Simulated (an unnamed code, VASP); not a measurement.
# SnSeS in two plane-wave programs

Wanted: the spread between two codes on one cell, functional and k mesh. The cell is taken from a series of runs on this material, whose earlier steps may have relaxed, scaled, displaced or heated it; both programs get it as it stands. Other levels of theory on this material are compared in a session of their own.

Program: the unnamed code. Level of theory: plane waves, with VASP 6.6.1 beside it; PBEsol. Results are calculated unless marked as measured.

## (1) Set-up

The cell holds 3 atoms: 1 Sn, 1 S and 1 Se. Its edges and angles: a = 3.613 Å, b = 3.613 Å, c = 30.000 Å, α = 90.0°, β = 90.0°, γ = 120.0°. Vacuum lies along c.

## (2) VASP: zone-centre phonons, PBEsol

Second derivatives magnify differences that forces hide, and they need a tight electronic threshold.

Lines of VASP's logs that name or quote its potential files are left out.

Contents of INCAR:

```
SYSTEM = SnSeS
PREC = Accurate
ENCUT = 500
EDIFF = 1E-08
NELM = 120
ISMEAR = 0
SIGMA = 0.01
LREAL = .FALSE.
ALGO = Normal
GGA = PS
NBANDS = 19
LORBIT = 11
LWAVE = .FALSE.
LCHARG = .FALSE.
ISIF = 2
LDIPOL = .TRUE.
IDIPOL = 3
DIPOL = 0.5 0.5 0.332
LVHAR = .TRUE.
IBRION = 8
LASPH = .TRUE.
GGA_COMPAT = .FALSE.
EFERMI = MIDGAP
NELMDL = -8
KPAR = 2
```

Contents of POSCAR:

```
SnSeS
1.0
    3.6127962504      0.0000000000      0.0000000000
   -1.8063981252      3.1287733315      0.0000000000
    0.0000000000      0.0000000000     30.0000000000
Sn S Se
1 1 1
Direct
    0.0000000000      0.0000000000      0.3339310160
    0.3333333333      0.6666666667      0.3836398550
    0.6666666667      0.3333333333      0.2790957959
```

Contents of KPOINTS:

```
Automatic mesh
0
Gamma
9 9 1
0 0 0
```

The projector-augmented-wave data sets are Sn_d, S and Se (PBE family, release 64).

On the command line:

```
$ mpirun -np 2 vasp_std
```

Numbers of over 12 decimals in the logs are rounded to 6 here.

Output:

```text
[banner, memory and clock lines left out]
running    2 mpi-ranks, on    1 nodes
 distrk:  each k-point on    1 cores,    2 groups
 distr:  one band on    1 cores,    1 groups

 POSCAR found type information on POSCAR SnS Se
 POSCAR found :  3 types and       3 ions
|                                                                             |
|               ----> ADVICE to this user running VASP <----                  |
|                                                                             |
|     You enforced a specific xc type in the INCAR file but a different       |
|     [... a line on the potential file left out ...]
|     I HOPE YOU KNOW WHAT YOU ARE DOING!                                     |
|                                                                             |

 LDA part: xc-table for (Slater+PW92), standard interpolation
 POSCAR, INCAR and KPOINTS ok, starting setup
 FFT: planning ... GRIDC
 FFT: planning ... GRID_SOFT
 FFT: planning ... GRID
 WAVECAR not read
 entering main loop
       N       E                     dE             d eps       ncg     rms          rms(c)
DAV:   1     0.185182071983E+03    0.18518E+03   -0.10483E+04   544   0.102E+03
DAV:   2     0.905056425034E+01   -0.17613E+03   -0.16979E+03   610   0.224E+02
DAV:   3    -0.132686823707E+02   -0.22319E+02   -0.22257E+02   610   0.929E+01
DAV:   4    -0.138480267023E+02   -0.57934E+00   -0.57868E+00   639   0.180E+01
DAV:   5    -0.138613930738E+02   -0.13366E-01   -0.13364E-01   676   0.269E+00
DAV:   6    -0.138617315618E+02   -0.33849E-03   -0.33849E-03   657   0.340E-01
DAV:   7    -0.138617360687E+02   -0.45069E-05   -0.45070E-05   701   0.411E-02
DAV:   8    -0.138617361803E+02   -0.11166E-06   -0.11154E-06   641   0.598E-03    0.723E+00
DAV:   9    -0.135234075810E+02    0.33833E+00   -0.71099E-01   705   0.958E+00    0.490E+00
DAV:  10    -0.134885788055E+02    0.34829E-01   -0.37405E-01   597   0.462E+00    0.713E-01
DAV:  11    -0.134790246349E+02    0.95542E-02   -0.59705E-02   615   0.248E+00    0.419E-01
DAV:  12    -0.134788522438E+02    0.17239E-03   -0.62366E-03   540   0.481E-01    0.161E-01
DAV:  13    -0.134787287093E+02    0.12353E-03   -0.64113E-04   658   0.227E-01    0.747E-02
DAV:  14    -0.134787110139E+02    0.17695E-04   -0.75694E-05   637   0.573E-02    0.354E-02
[...]
DAV:  24    -0.134789300582E+02   -0.20700E-05   -0.29163E-08   481   0.552E-04    0.792E-04
DAV:  25    -0.134789313198E+02   -0.12615E-05   -0.15548E-08   509   0.494E-04    0.150E-04
DAV:  26    -0.134789320709E+02   -0.75116E-06   -0.99385E-09   475   0.281E-04    0.270E-04
DAV:  27    -0.134789323617E+02   -0.29073E-06   -0.13636E-09   535   0.166E-04    0.825E-05
DAV:  28    -0.134789324533E+02   -0.91662E-07    0.14175E-10   505   0.877E-05    0.604E-05
DAV:  29    -0.134789324831E+02   -0.29750E-07    0.46123E-10   468   0.411E-05    0.311E-05
DAV:  30    -0.134789325092E+02   -0.26149E-07    0.38809E-10   452   0.479E-05    0.807E-06
DAV:  31    -0.134789325120E+02   -0.28081E-08    0.50667E-10   447   0.275E-05
   1 F= -.13478933E+02 E0= -.13478933E+02  d E =0.000000E+00
 Linear response reoptimize wavefunctions to high precision
DAV:   1    -0.134789325145E+02   -0.24415E-08    0.50577E-10   443   0.205E-05
DAV:   2    -0.134789325145E+02   -0.90949E-11    0.51932E-10   408   0.794E-06
 Linear response DOF=           6
 Linear response progress:
  Degree of freedom:   1/  6
       N       E                     dE             d eps       ncg     rms          rms(c)
RMM:   1    -0.206692677652E+00   -0.20669E+00    0.10285E+00  1854   0.144E+01
RMM:   2    -0.212105911799E+00   -0.54132E-02   -0.15328E-02  2822   0.966E-01    0.824E-02
RMM:   3    -0.212061435148E+00    0.44477E-04   -0.12573E-03  3040   0.246E-01    0.459E-02
RMM:   4    -0.211834645964E+00    0.22679E-03   -0.11455E-04  3118   0.798E-02    0.190E-02
RMM:   5    -0.211757130391E+00    0.77516E-04   -0.18831E-05  3156   0.304E-02    0.512E-03
RMM:   6    -0.211762633265E+00   -0.55029E-05   -0.23350E-06  3382   0.117E-02    0.210E-03
[...]
RMM:   1    -0.252236462547E+00   -0.25224E+00    0.14920E+00   587   0.148E+01
RMM:   2    -0.263774760665E+00   -0.11538E-01   -0.36790E-02   912   0.127E+00    0.460E-01
RMM:   3    -0.236611851834E+00    0.27163E-01   -0.29046E-02   926   0.719E-01    0.257E-01
RMM:   4    -0.232988001533E+00    0.36239E-02   -0.26058E-03   932   0.274E-01    0.116E-01
RMM:   5    -0.231912930282E+00    0.10751E-02   -0.14300E-03   945   0.173E-01    0.735E-02
RMM:   6    -0.231827032914E+00    0.85897E-04   -0.16482E-04   965   0.612E-02    0.299E-02
RMM:   7    -0.231720858617E+00    0.10617E-03   -0.12002E-04   931   0.500E-02    0.608E-03
RMM:   8    -0.231764272077E+00   -0.43413E-04   -0.14738E-05   978   0.171E-02    0.488E-03
RMM:   9    -0.231807562800E+00   -0.43291E-04   -0.72273E-06   909   0.885E-03    0.222E-03
RMM:  10    -0.231833042846E+00   -0.25480E-04   -0.11574E-05   865   0.648E-03    0.983E-04
RMM:  11    -0.231839343855E+00   -0.63010E-05   -0.76501E-06   970   0.368E-03    0.568E-04
RMM:  12    -0.231843432020E+00   -0.40882E-05   -0.33008E-06   874   0.243E-03    0.430E-04
RMM:  13    -0.231842915041E+00    0.51698E-06   -0.31961E-06   957   0.140E-03    0.154E-04
[...]
RMM:   9    -0.100778371482E+00    0.57966E-06   -0.64961E-07  3289   0.284E-04    0.408E-05
RMM:  10    -0.100778827420E+00   -0.45594E-06   -0.29103E-07  3410   0.117E-04    0.234E-05
RMM:  11    -0.100778857002E+00   -0.29582E-07    0.41904E-07  3477   0.419E-05    0.685E-06
RMM:  12    -0.100778833271E+00    0.23731E-07    0.11463E-08  3430   0.167E-05    0.327E-06
RMM:  13    -0.100778834403E+00   -0.11320E-08   -0.38935E-08  3090   0.746E-06    0.190E-06
 first order change of Fermi-energy  -0.98547E-01
 force on displaced ion       2 direction 1 :  -3.548  -0.001  -0.000
 Linear response progress:
  Degree of freedom:   4/  6
       N       E                     dE             d eps       ncg     rms          rms(c)
RMM:   1    -0.167123087637E+00   -0.16712E+00   -0.11445E-01  1034   0.236E+00
RMM:   2    -0.135281765002E+00    0.31841E-01   -0.13521E-02   921   0.643E-01    0.235E-01
RMM:   3    -0.133397144256E+00    0.18846E-02   -0.31585E-03   848   0.246E-01    0.115E-01
RMM:   4    -0.133194081841E+00    0.20306E-03   -0.34739E-04   878   0.104E-01    0.422E-02
RMM:   5    -0.133312688378E+00   -0.11861E-03   -0.66732E-05   929   0.414E-02    0.150E-02
RMM:   6    -0.133443861098E+00   -0.13117E-03   -0.14541E-05   886   0.187E-02    0.628E-03
RMM:   7    -0.133549973716E+00   -0.10611E-03   -0.45882E-06   891   0.985E-03    0.253E-03
RMM:   8    -0.133610374547E+00   -0.60401E-04   -0.19610E-06   891   0.515E-03    0.127E-03
RMM:   9    -0.133650593100E+00   -0.40219E-04   -0.13472E-06   866   0.343E-03    0.660E-04
RMM:  10    -0.133673292880E+00   -0.22700E-04   -0.90540E-07   896   0.241E-03    0.344E-04
RMM:  11    -0.133679428632E+00   -0.61358E-05   -0.39142E-07   897   0.148E-03    0.184E-04
RMM:  12    -0.133682441764E+00   -0.30131E-05   -0.61865E-07   896   0.115E-03    0.920E-05
RMM:  13    -0.133681485352E+00    0.95641E-06    0.27606E-07   941   0.569E-04    0.568E-05
RMM:  14    -0.133680578020E+00    0.90733E-06   -0.34912E-07   866   0.414E-04    0.390E-05
[...]
RMM:  18    -0.133678309488E+00    0.66079E-07    0.20970E-07   921   0.367E-05    0.366E-06
RMM:  19    -0.133678321106E+00   -0.11619E-07    0.23179E-08   912   0.142E-05    0.120E-06
RMM:  20    -0.133678390722E+00   -0.69616E-07   -0.37307E-10   912   0.133E-05    0.901E-07
RMM:  21    -0.133678453196E+00   -0.62473E-07    0.14354E-09   939   0.921E-06    0.561E-07
RMM:  22    -0.133678511852E+00   -0.58656E-07   -0.27692E-09   868   0.758E-06    0.669E-07
RMM:  23    -0.133678569110E+00   -0.57258E-07    0.42118E-09   871   0.748E-06    0.220E-07
RMM:  24    -0.133678579393E+00   -0.10283E-07    0.30840E-09   728   0.615E-06    0.103E-07
RMM:  25    -0.133678581500E+00   -0.21068E-08   -0.59786E-09   684   0.603E-06    0.591E-08
 first order change of Fermi-energy  -0.94303E+00
 force on displaced ion       2 direction 3 :  -0.000   0.000 -12.193
 Linear response progress:
  Degree of freedom:   5/  6
       N       E                     dE             d eps       ncg     rms          rms(c)
RMM:   1    -0.768362530953E-01   -0.76836E-01    0.51429E-02  3579   0.142E+00
RMM:   2    -0.768625393072E-01   -0.26286E-04   -0.24905E-03  2642   0.305E-01    0.870E-02
RMM:   3    -0.771068534702E-01   -0.24431E-03   -0.31342E-04  2960   0.956E-02    0.452E-02
RMM:   4    -0.773869244741E-01   -0.28007E-03   -0.66330E-05  3092   0.506E-02    0.787E-03
RMM:   5    -0.774161288073E-01   -0.29204E-04   -0.53190E-06  3255   0.135E-02    0.378E-03
RMM:   6    -0.774055296813E-01    0.10599E-04   -0.70781E-07  3198   0.463E-03    0.963E-04
RMM:   7    -0.774097995206E-01   -0.42698E-05   -0.14403E-07  3163   0.159E-03    0.352E-04
RMM:   8    -0.774099437501E-01   -0.14423E-06   -0.64357E-08  3367   0.505E-04    0.716E-05
RMM:   9    -0.774099098976E-01    0.33852E-07    0.10476E-07  3298   0.195E-04    0.175E-05
RMM:  10    -0.774098002229E-01    0.10967E-06    0.49983E-08  3457   0.784E-05    0.681E-06
RMM:  11    -0.774098042823E-01   -0.40594E-08   -0.17827E-08  3336   0.251E-05    0.432E-06
 first order change of Fermi-energy  -0.47825E+00
 force on displaced ion       3 direction 1 :  -3.662  -0.000   0.000
 Linear response progress:
  Degree of freedom:   6/  6
       N       E                     dE             d eps       ncg     rms          rms(c)
RMM:   1    -0.139061985518E+00   -0.13906E+00   -0.27070E-02  1022   0.202E+00
RMM:   2    -0.113013375910E+00    0.26049E-01   -0.11902E-02   927   0.597E-01    0.162E-01
RMM:   3    -0.111165220108E+00    0.18482E-02   -0.26297E-03   830   0.223E-01    0.900E-02
RMM:   4    -0.110952459979E+00    0.21276E-03   -0.27155E-04   885   0.919E-02    0.418E-02
RMM:   5    -0.111015066770E+00   -0.62607E-04   -0.74624E-05   939   0.407E-02    0.250E-02
RMM:   6    -0.111177123492E+00   -0.16206E-03   -0.25391E-05   922   0.240E-02    0.627E-03
RMM:   7    -0.111252520661E+00   -0.75397E-04   -0.43122E-06   944   0.900E-03    0.331E-03
RMM:   8    -0.111346481404E+00   -0.93961E-04   -0.25528E-06   907   0.616E-03    0.221E-03
RMM:   9    -0.111353078181E+00   -0.65968E-05   -0.67064E-07   893   0.261E-03    0.883E-04
RMM:  10    -0.111391446729E+00   -0.38369E-04   -0.18031E-06   845   0.347E-03    0.431E-04
RMM:  11    -0.111395394549E+00   -0.39478E-05   -0.24315E-07   900   0.113E-03    0.286E-04
RMM:  12    -0.111401340851E+00   -0.59463E-05   -0.32871E-07   858   0.154E-03    0.131E-04
RMM:  13    -0.111400933897E+00    0.40695E-06    0.66274E-07   913   0.665E-04    0.132E-04
RMM:  14    -0.111400050578E+00    0.88332E-06   -0.80309E-07   931   0.474E-04    0.538E-05
[...]
RMM:  18    -0.111396928148E+00    0.17177E-06    0.75361E-08   944   0.415E-05    0.823E-06
RMM:  19    -0.111396889329E+00    0.38819E-07    0.34072E-08   920   0.279E-05    0.183E-06
RMM:  20    -0.111396917969E+00   -0.28640E-07   -0.93599E-09   903   0.160E-05    0.227E-06
RMM:  21    -0.111397014339E+00   -0.96371E-07    0.85149E-09   901   0.119E-05    0.906E-07
RMM:  22    -0.111397081769E+00   -0.67430E-07   -0.70269E-09   896   0.931E-06    0.789E-07
RMM:  23    -0.111397140552E+00   -0.58784E-07    0.48576E-09   907   0.829E-06    0.937E-07
RMM:  24    -0.111397173175E+00   -0.32622E-07    0.77327E-10   871   0.713E-06    0.348E-07
RMM:  25    -0.111397180670E+00   -0.74955E-08   -0.28872E-10   714   0.646E-06    0.111E-07
 first order change of Fermi-energy  -0.18076E+01
 force on displaced ion       3 direction 3 :   0.000  -0.000 -12.166
 Linear response finished
```

OUTCAR, selected parts (step 2):

```text
ion  position               nearest neighbor table
   1  0.000  0.000  0.334-   2 2.56   2 2.56   2 2.56   3 2.66   3 2.66   3 2.66
   2  0.333  0.667  0.384-   1 2.56   1 2.56   1 2.56
   3  0.667  0.333  0.279-   1 2.66   1 2.66   1 2.66

  LATTYP: Found a hexagonal cell.
 ALAT       =     3.6127962504
 C/A-ratio  =     8.3038172985

 Subroutine GETGRP returns: Found  6 space group operations
 (whereof  6 operations were pure point group operations)

The static configuration has the point symmetry C_3v.

 Found     12 irreducible k-points:

   k-points           NKPTS =     12   k-points in BZ     NKDIM =     12   number of bands    NBANDS=     19

   dimension x,y,z NGX =    28 NGY =   28 NGZ =  224
   dimension x,y,z NGXF=    56 NGYF=   56 NGZF=  448

   ENCUT  =  500.0 eV  36.75 Ry    6.06 a.u.   6.59  6.59 54.70*2*pi/ulx,y,z

   NELECT =      26.0000    total number of electrons

 k-points in reciprocal lattice and weights: Automatic mesh
   0.00000000  0.00000000  0.00000000       0.012
   0.11111111 -0.00000000  0.00000000       0.074
   0.22222222 -0.00000000  0.00000000       0.074
   0.33333333  0.00000000  0.00000000       0.074
   0.44444444 -0.00000000  0.00000000       0.074
   0.11111111  0.11111111  0.00000000       0.074
   0.22222222  0.11111111  0.00000000       0.148
   0.33333333  0.11111111  0.00000000       0.148
   0.44444444  0.11111111  0.00000000       0.074
   0.22222222  0.22222222  0.00000000       0.074
   0.33333333  0.22222222  0.00000000       0.148
   0.33333333  0.33333333  0.00000000       0.025

 dipolmoment           0.000000      0.000000      0.018609 electrons x Angstroem

 average (electrostatic) potential at core
       1-110.2466       2 -94.6384       3 -60.9709

  Total        2.1396340      2.1396340      0.0265823      0.0000000     -0.0000000      0.0000000
  in kB       10.1090710     10.1090710      0.1255927      0.0000000     -0.0000000      0.0000000
  external PRESSURE =       6.7812449 kB  Pullay stress =       0.0000000 kB

  energy-cutoff  :      500.00
  volume of cell :      339.11
      direct lattice vectors                 reciprocal lattice vectors
     3.612796250  0.000000000  0.000000000     0.276793910  0.159807038  0.000000000
    -1.806398125  3.128773332  0.000000000     0.000000000  0.319614077  0.000000000
     0.000000000  0.000000000 30.000000000     0.000000000  0.000000000  0.033333333

 POSITION                                       TOTAL-FORCE (eV/Angst)
 -----------------------------------------------------------------------------------
      0.00000      0.00000     10.01793         0.000000     -0.000000      0.019021
     -0.00000      2.08585     11.50920         0.000000      0.000000      0.004897
      1.80640      1.04292      8.37287        -0.000000      0.000000     -0.023918
 -----------------------------------------------------------------------------------
    total drift:                                0.000000      0.000000      0.001083

 Eigenvectors and eigenvalues of the dynamical matrix
 ----------------------------------------------------

   1 f  =   10.631337 THz    66.798658 2PiTHz  354.623215 cm-1    43.967655 meV
             X         Y         Z           dx          dy          dz
      0.000000  0.000000 10.017930     0.000000   -0.000000   -0.446410
     -0.000000  2.085849 11.509196     0.000000   -0.000000    0.875791
      1.806398  1.042924  8.372874    -0.000000    0.000000    0.183598

   2 f  =    6.878523 THz    43.219034 2PiTHz  229.442828 cm-1    28.447272 meV
             X         Y         Z           dx          dy          dz
      0.000000  0.000000 10.017930     0.000000   -0.000000    0.372845
     -0.000000  2.085849 11.509196    -0.000000    0.000000    0.368565
      1.806398  1.042924  8.372874    -0.000000    0.000000   -0.851555

   3 f  =    5.892897 THz    37.026166 2PiTHz  196.565898 cm-1    24.371054 meV
             X         Y         Z           dx          dy          dz
      0.000000  0.000000 10.017930    -0.532669   -0.000001   -0.000000
     -0.000000  2.085849 11.509196     0.837608    0.000001    0.000000
      1.806398  1.042924  8.372874     0.121148    0.000000   -0.000000

   4 f  =    5.892897 THz    37.026166 2PiTHz  196.565898 cm-1    24.371054 meV
             X         Y         Z           dx          dy          dz
      0.000000  0.000000 10.017930     0.000001   -0.532669   -0.000000
     -0.000000  2.085849 11.509196    -0.000001    0.837608   -0.000000
      1.806398  1.042924  8.372874    -0.000000    0.121148   -0.000000

   5 f  =    4.103916 THz    25.785663 2PiTHz  136.891893 cm-1    16.972424 meV
             X         Y         Z           dx          dy          dz
      0.000000  0.000000 10.017930     0.445001    0.000000    0.000000
     -0.000000  2.085849 11.509196     0.398956    0.000000    0.000000
      1.806398  1.042924  8.372874    -0.801753   -0.000001    0.000000

   6 f  =    4.103916 THz    25.785663 2PiTHz  136.891893 cm-1    16.972424 meV
             X         Y         Z           dx          dy          dz
      0.000000  0.000000 10.017930     0.000000   -0.445001   -0.000000
     -0.000000  2.085849 11.509196     0.000000   -0.398956   -0.000000
      1.806398  1.042924  8.372874    -0.000001    0.801753   -0.000000

   7 f/i=    0.007684 THz     0.048281 2PiTHz    0.256318 cm-1     0.031779 meV
             X         Y         Z           dx          dy          dz
      0.000000  0.000000 10.017930    -0.601948   -0.394838    0.000000
     -0.000000  2.085849 11.509196    -0.312023   -0.204667    0.000000
      1.806398  1.042924  8.372874    -0.489366   -0.320992    0.000000

   8 f/i=    0.007684 THz     0.048281 2PiTHz    0.256318 cm-1     0.031779 meV
             X         Y         Z           dx          dy          dz
      0.000000  0.000000 10.017930    -0.394838    0.601948    0.000000
     -0.000000  2.085849 11.509196    -0.204667    0.312023    0.000000
      1.806398  1.042924  8.372874    -0.320992    0.489366    0.000000

   9 f/i=    1.386675 THz     8.712738 2PiTHz   46.254508 cm-1     5.734826 meV
             X         Y         Z           dx          dy          dz
      0.000000  0.000000 10.017930     0.000000    0.000000    0.813453
     -0.000000  2.085849 11.509196     0.000000    0.000000    0.311689
      1.806398  1.042924  8.372874     0.000000    0.000000    0.491065

 ELASTIC MODULI CONTR FROM IONIC RELAXATION (kBar)
 Direction    XX          YY          ZZ          XY          YZ          ZX
 --------------------------------------------------------------------------------
 XX         -53.9353    -43.0661   -115.4636      0.0000     18.8188     -0.0000
 YY         -43.0661    -53.9353   -115.4636      0.0000    -18.8188     -0.0000
 ZZ        -115.4636   -115.4636   -281.6805      0.0000      0.0000     -0.0000
 XY           0.0000      0.0000      0.0000     -5.4346      0.0000     23.3418
 YZ          18.8188    -18.8188      0.0000      0.0000    -68.1609     -0.0000
 ZX          -0.0000     -0.0000     -0.0000     23.3418     -0.0000   -105.4243
 --------------------------------------------------------------------------------

 vacuum level on the upper side and lower side of the slab         2.383         2.085
```

Energies printed during the response cycles are not total energies of the cell.

## Rerun: the dipole correction in a response run

The input of VASP's phonon run in step 2 combines linear response (IBRION = 8) with the dipole correction (LDIPOL). VASP doesn't warn of that, but in this version the combination can spoil the modes that move atoms along the normal. The modes show it: a free slab can be moved in any direction at no cost, so three of them must be zero, yet only two lie within 10 cm⁻¹ of zero.

The rerun leaves the dipole correction out. Changes to INCAR:

```diff
-LDIPOL = .TRUE.
-IDIPOL = 3
-DIPOL = 0.5 0.5 0.332
-LVHAR = .TRUE.
-KPAR = 2
+KPAR = 4
```

KPAR shares the k points among the ranks. The runs of the test:

| run | LDIPOL |
| --- | --- |
| first run | on |
| rerun | off |
| finite displacements | on |

The modes in cm⁻¹, with imaginary ones negative and each column sorted, so that a row need not be the same vibration throughout:

| no. | first run | rerun | finite displacements |
| --- | --- | --- | --- |
| 1 | -46.3 | -0.3 | -0.2 |
| 2 | -0.3 | -0.3 | -0.1 |
| 3 | -0.3 | -0.3 | -0.1 |
| 4 | 136.9 | 136.9 | 136.9 |
| 5 | 136.9 | 136.9 | 136.9 |
| 6 | 196.6 | 196.5 | 196.7 |
| 7 | 196.6 | 196.5 | 196.7 |
| 8 | 229.4 | 233.9 | 234.0 |
| 9 | 354.6 | 345.1 | 345.6 |

Finite displacements (IBRION = 6) are an independent check, and do work with the dipole correction. Row by row, the rerun and that check differ by at most 0.6 cm⁻¹. Differences are taken before rounding. The first run was on 2 MPI ranks of Intel Xeon 6975P-C (Granite Rapids), shared host. The new runs used another build of VASP 6.6.1, on 4 MPI ranks of AMD EPYC (Zen 4) in a virtual machine, shared host.

Row by row, the first run and the rerun differ most at no. 1 (-46.3 against -0.3 cm⁻¹) and no. 9 (354.6 against 345.1 cm⁻¹). The new values replace the first ones. The other numbers above are still those of the first settings.

(Part 1 of 2 ends here.)

[Lines on the potential files, build, host, timing and source positions are cut from VASP's logs without a mark.]

[Logs are printed without paths, hosts, clocks, repeated set-up lines and the standing remarks that a program may print on its own settings, such as how far it seeks lower states.]

[Hosts, paths, dates, database ids (printed as entryN), source tags and the programs' standing remarks are cut or masked in the printed files.]

[VASP runs that did not converge can be left out without a line of their own.]
